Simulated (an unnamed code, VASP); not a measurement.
# SiW2C2Cl2O2 (Cl-SiC-Cl chair under W2CO2 MXene, AA') in two plane-wave programs

Aim: how closely do two programs agree when they are given the same cell, functional and k mesh? The cell is taken from a series of runs on this material, whose earlier steps may have relaxed, scaled, displaced or heated it; both programs get it as it stands.

Main program and level: unnamed code; plane waves, with VASP 6.6.1 beside it; single point at PBE with D3(BJ) and single point at PBE, spin-orbit coupling.

### Step 1. Set-up

The cell holds 9 atoms: 2 Cl, 2 C, 1 Si, 2 O and 2 W. Its edges and angles: a = 3.147 Å, b = 3.147 Å, c = 29.661 Å, α = 90.0°, β = 90.0°, γ = 120.0°. Vacuum lies along c.

### Step 2. VASP: single point, PBE with D3(BJ)

A single point gives forces, pressure and levels at one fixed geometry, so differences don't come from the geometry; what else differs is listed under the comparison.

Lines of VASP's logs that name or quote its potential files are left out.

Input file INCAR:

```
SYSTEM = SiW2C2Cl2O2
PREC = Accurate
ENCUT = 520
EDIFF = 1E-06
NELM = 120
ISMEAR = -1
SIGMA = 0.02585
LREAL = .FALSE.
ALGO = Normal
GGA = PE
IVDW = 12
NBANDS = 34
LASPH = .TRUE.
LORBIT = 11
LWAVE = .FALSE.
LCHARG = .FALSE.
ISIF = 2
LDIPOL = .TRUE.
IDIPOL = 3
DIPOL = 0.5 0.5 0.516
LVHAR = .TRUE.
GGA_COMPAT = .FALSE.
NELMDL = -8
KPAR = 2
```

Input file POSCAR:

```
SiW2C2Cl2O2
1.0
    3.1465612026      0.0000000000      0.0000000000
   -1.5732806013      2.7250019360      0.0000000000
    0.0000000000      0.0000000000     29.6614519159
Cl C Si O W
2 2 1 2 2
Direct
    0.6666666667      0.3333333333      0.3034241218
    0.3333333333      0.6666666667      0.4525746951
    0.6666666667      0.3333333333      0.3647823812
    0.3333333333      0.6666666667      0.6220859213
    0.3333333333      0.6666666667      0.3841341292
    0.0000000000      0.0000000000      0.5475747969
    0.6666666667      0.3333333333      0.6965758782
    0.6666666667      0.3333333333      0.5853525500
    0.0000000000      0.0000000000      0.6589046369
```

Input file KPOINTS:

```
Automatic mesh
0
Gamma
18 18 1
0 0 0
```

The projector-augmented-wave data sets are Cl, C, Si, O and W (PBE family, release 64).

Run with:

```console
$ mpirun -np 2 vasp_std
```

Numbers of over 12 decimals in the logs are rounded to 6 here.

The log of the run:

```text
[banner, memory and clock lines left out]
running    2 mpi-ranks, on    1 nodes
 distrk:  each k-point on    1 cores,    2 groups
 distr:  one band on    1 cores,    1 groups

 POSCAR found type information on POSCAR ClC SiO W
 POSCAR found :  5 types and       9 ions
 LDA part: xc-table for (Slater+PW92), standard interpolation
 POSCAR, INCAR and KPOINTS ok, starting setup
 FFT: planning ... GRIDC
 FFT: planning ... GRID_SOFT
 FFT: planning ... GRID
 WAVECAR not read
 entering main loop
       N       E                     dE             d eps       ncg     rms          rms(c)
DAV:   1     0.395014147168E+03    0.39501E+03   -0.21361E+04  2516   0.122E+03
DAV:   2    -0.282494665308E+02   -0.42326E+03   -0.40480E+03  3552   0.291E+02
DAV:   3    -0.777496627550E+02   -0.49500E+02   -0.48538E+02  3120   0.103E+02
DAV:   4    -0.793796446794E+02   -0.16300E+01   -0.16192E+01  3368   0.204E+01
DAV:   5    -0.794268706049E+02   -0.47226E-01   -0.47145E-01  3328   0.329E+00
DAV:   6    -0.794287138576E+02   -0.18433E-02   -0.18426E-02  3576   0.598E-01
DAV:   7    -0.794287713998E+02   -0.57542E-04   -0.57532E-04  3344   0.989E-02
DAV:   8    -0.794287745783E+02   -0.31784E-05   -0.31783E-05  3176   0.210E-02    0.507E+01
DAV:   9    -0.692221723779E+02    0.10207E+02   -0.50613E+01  2974   0.326E+01    0.178E+01
DAV:  10    -0.689522630204E+02    0.26991E+00   -0.78551E+00  3236   0.168E+01    0.119E+01
DAV:  11    -0.687714507092E+02    0.18081E+00   -0.20796E+00  3536   0.877E+00    0.278E+00
DAV:  12    -0.694306398623E+02   -0.65919E+00   -0.10238E+01  3810   0.149E+01    0.720E+00
DAV:  13    -0.687519953670E+02    0.67864E+00   -0.39054E+00  3502   0.549E+00    0.165E+00
DAV:  14    -0.687081022966E+02    0.43893E-01   -0.59219E-01  3492   0.368E+00    0.138E+00
[...]
DAV:  27    -0.685870364432E+02   -0.16068E-02   -0.13779E-04  3366   0.105E-01    0.290E-01
DAV:  28    -0.685871963166E+02   -0.15987E-03   -0.74221E-05  2992   0.490E-02    0.280E-01
DAV:  29    -0.685838975071E+02    0.32988E-02   -0.51521E-04  3688   0.336E-01    0.135E-01
DAV:  30    -0.685848927310E+02   -0.99522E-03   -0.19725E-04  3396   0.197E-01    0.163E-01
DAV:  31    -0.685841633073E+02    0.72942E-03   -0.46368E-05  3194   0.982E-02    0.125E-01
DAV:  32    -0.685840980966E+02    0.65211E-04   -0.40106E-05  3104   0.291E-02    0.112E-01
DAV:  33    -0.685840835779E+02    0.14519E-04   -0.33363E-06  2766   0.917E-03    0.109E-01
DAV:  34    -0.685840832490E+02    0.32892E-06   -0.15266E-07  1488   0.251E-03
   1 F= -.70745940E+02 E0= -.70743999E+02  d E =-.388129E-02
```

Hardware: 2 MPI ranks of AMD EPYC 9R45 (Zen 5), shared host.

Parts of OUTCAR (step 2):

```text
ion  position               nearest neighbor table
   1  0.667  0.333  0.303-   3 1.82
   2  0.333  0.667  0.453-   5 2.03
   3  0.667  0.333  0.365-   1 1.82   5 1.91   5 1.91   5 1.91
   4  0.333  0.667  0.622-   8 2.12   8 2.12   8 2.12   9 2.12   9 2.12   9 2.12
   5  0.333  0.667  0.384-   3 1.91   3 1.91   3 1.91   2 2.03
   6  0.000  0.000  0.548-   8 2.13   8 2.13   8 2.13
   7  0.667  0.333  0.697-   9 2.13   9 2.13   9 2.13
   8  0.667  0.333  0.585-   4 2.12   4 2.12   4 2.12   6 2.13   6 2.13   6 2.13   9 2.84   9 2.84
                             9 2.84
   9  0.000  0.000  0.659-   4 2.12   4 2.12   4 2.12   7 2.13   7 2.13   7 2.13   8 2.84   8 2.84
                             8 2.84

  LATTYP: Found a hexagonal cell.
 ALAT       =     3.1465612026
 C/A-ratio  =     9.4266248155

 Subroutine GETGRP returns: Found  6 space group operations
 (whereof  6 operations were pure point group operations)

The static configuration has the point symmetry C_3v.

 Found     37 irreducible k-points:

   k-points           NKPTS =     37   k-points in BZ     NKDIM =     37   number of bands    NBANDS=     34

   dimension x,y,z NGX =    24 NGY =   24 NGZ =  224
   dimension x,y,z NGXF=    48 NGYF=   48 NGZF=  448

   ENCUT  =  520.0 eV  38.22 Ry    6.18 a.u.   5.85  5.85 55.15*2*pi/ulx,y,z

   NELECT =      50.0000    total number of electrons

 k-points in reciprocal lattice and weights: Automatic mesh
   0.00000000  0.00000000  0.00000000       0.003
   0.05555556 -0.00000000  0.00000000       0.019
   0.11111111 -0.00000000  0.00000000       0.019
   0.16666667 -0.00000000  0.00000000       0.019
   0.22222222 -0.00000000  0.00000000       0.019
   0.27777778 -0.00000000  0.00000000       0.019
   0.33333333 -0.00000000  0.00000000       0.019
   0.38888889 -0.00000000  0.00000000       0.019
   0.44444444 -0.00000000  0.00000000       0.019
[...]
0.33333333  0.27777778  0.00000000       0.037
   0.33333333  0.33333333  0.00000000       0.006

 dipolmoment           0.000000      0.000000      0.042642 electrons x Angstroem

 average (electrostatic) potential at core
       1 -96.0020       2 -95.7522       3 -55.3280       4 -55.9274       5 -90.1120
       6 -76.4120       7 -76.3917       8 -47.6028       9 -47.6133

 E-fermi :  -0.1999

 k-point     1 :       0.0000    0.0000    0.0000
  band No.  band energies     occupation
    ...
     22      -1.3067      2.00000
     23      -1.3067      2.00000
     24      -0.8320      2.00000
     25      -0.1720      0.50713
     26      -0.1720      0.50709
     27       0.5946      0.00000
     28       0.5946      0.00000
     29       1.2759      0.00000
     30       1.9256      0.00000
     31       2.0186      0.00000
    ...

 k-point     2 :       0.0556   -0.0000    0.0000
  band No.  band energies     occupation
    ...
     22      -1.4629      2.00000
     23      -1.3373      2.00000
     24      -0.8081      2.00000
     25      -0.3325      1.98825
     26      -0.2045      1.08890
     27       0.6392      0.00000
     28       0.6475      0.00000
     29       1.3357      0.00000
     30       1.9282      0.00000
     31       2.0336      0.00000
    ...

 k-point     3 :       0.1111   -0.0000    0.0000
  band No.  band energies     occupation
    ...
     22      -1.8357      2.00000
     23      -1.4241      2.00000
     24      -0.7696      2.00000
     25      -0.6606      2.00000
     26      -0.2957      1.95203
     27       0.7663      0.00000
     28       0.7879      0.00000
     29       1.5208      0.00000
     30       1.8471      0.00000
     31       2.0729      0.00000
    ...

 Edisp (eV)   -2.16186

  Total      -0.07175    -0.07175    -0.40716     0.00000     0.00000    -0.00000
  in kB      -0.45199    -0.45199    -2.56494     0.00000     0.00000    -0.00000
  external pressure =       -1.16 kB  Pullay stress =        0.00 kB

  energy-cutoff  :      520.00
  volume of cell :      254.33
      direct lattice vectors                 reciprocal lattice vectors
     3.146561203  0.000000000  0.000000000     0.317807262  0.183486108  0.000000000
    -1.573280601  2.725001936  0.000000000     0.000000000  0.366972216  0.000000000
     0.000000000  0.000000000 29.661451916     0.000000000  0.000000000  0.033713791

 POSITION                                       TOTAL-FORCE (eV/Angst)
 -----------------------------------------------------------------------------------
      1.57328      0.90833      9.00000        -0.000000      0.000000      0.088117
     -0.00000      1.81667     13.42402        -0.000000      0.000000     -0.056831
      1.57328      0.90833     10.81998         0.000000      0.000000     -0.108357
     -0.00000      1.81667     18.45197        -0.000000      0.000000     -0.001454
     -0.00000      1.81667     11.39398        -0.000000      0.000000      0.081414
      0.00000      0.00000     16.24186         0.000000     -0.000000     -0.010198
      1.57328      0.90833     20.66145         0.000000     -0.000000      0.005837
      1.57328      0.90833     17.36241        -0.000000      0.000000      0.108172
      0.00000      0.00000     19.54407        -0.000000      0.000000     -0.106701
 -----------------------------------------------------------------------------------
    total drift:                               -0.000001      0.000000      0.002889

  FREE ENERGIE OF THE ION-ELECTRON SYSTEM (eV)
  ---------------------------------------------------
  free  energy   TOTEN  =       -70.7459397960 eV

  energy  without entropy=      -70.7420585104  energy(sigma->0) =      -70.74399915

 vacuum level on the upper side and lower side of the slab         5.794         4.886

 total charge
# of ion       s       p       d       tot
------------------------------------------
    1        1.613   3.488   0.000   5.101
    2        1.612   3.568   0.000   5.180
    3        0.836   1.604   0.000   2.441
    4        0.876   1.654   0.000   2.530
    5        0.711   0.929   0.000   1.640
    6        1.569   3.407   0.000   4.977
    7        1.569   3.406   0.000   4.975
    8        0.571   0.782   4.199   5.553
    9        0.571   0.782   4.192   5.544
--------------------------------------------------
tot          9.930  19.620   8.391  37.941

[... 3 further parts left out ...]
```

### Correction: the electronic cycle stopped too early

The electronic cycle of VASP's single point in step 2 ended like this:

```text
DAV:  32    -0.685840980966E+02    0.65211E-04   -0.40106E-05  3104   0.291E-02    0.112E-01
DAV:  33    -0.685840835779E+02    0.14519E-04   -0.33363E-06  2766   0.917E-03    0.109E-01
DAV:  34    -0.685840832490E+02    0.32892E-06   -0.15266E-07  1488   0.251E-03
```

It met EDIFF = 1e-06 eV while the density's residual, rms(c) in the last column, was still 0.011. EDIFF only tests the change in energy from one step to the next, and that can pause while the density is still moving.

The rerun has a tighter EDIFF. Changes to INCAR:

```diff
-EDIFF = 1E-06
+EDIFF = 1E-09
-NELM = 120
+NELM = 300
-KPAR = 2
+KPAR = 4
```

KPAR shares the k points among the ranks. Started by `mpirun -np 4 vasp_std`, it ends with:

```text
DAV:  58    -0.685839151216E+02   -0.46698E-08   -0.18260E-10  1994   0.147E-04    0.951E-05
DAV:  59    -0.685839151279E+02   -0.63160E-08   -0.37748E-10  1870   0.113E-04    0.721E-05
DAV:  60    -0.685839151280E+02   -0.80036E-10   -0.73900E-11  2078   0.993E-05
   1 F= -.70745772E+02 E0= -.70744090E+02  d E =-.336432E-02
```

Before and after:

| run | EDIFF (eV) | last rms(c) | energy (eV) | largest force (eV/Å) |
| --- | --- | --- | --- | --- |
| first run | 1e-06 | 1.1e-02 | -70.7440 | 0.108 |
| the same again | 1e-06 | 1.1e-02 | -70.7440 | 0.108 |
| test | 1e-08 | 1.0e-04 | -70.7441 | 0.088 |
| rerun | 1e-09 | 7.2e-06 | -70.7441 | 0.088 |

The last two rows agree within 0.0001 eV and 0.001 eV/Å, so these results are converged in this setting to about that. The first run was on 2 MPI ranks of AMD EPYC 9R45 (Zen 5), shared host. The new runs used another build of VASP 6.6.1, on 4 MPI ranks of AMD EPYC (Zen 4) in a virtual machine, shared host.

The largest force goes from 0.108 to 0.088 eV/Å (-19.2 %). Single force components change by up to 0.027 eV/Å. The new values replace the first ones. The other numbers above are still those of the first settings.

(Continued in part 2 of 3.)

[Lines on the potential files, build, host, timing and source positions are cut from VASP's logs without a mark.]

[Logs are printed without paths, hosts, clocks, repeated set-up lines and the standing remarks that a program may print on its own settings, such as how far it seeks lower states.]

[Hosts, paths, dates, database ids (printed as entryN), source tags and the programs' standing remarks are cut or masked in the printed files.]
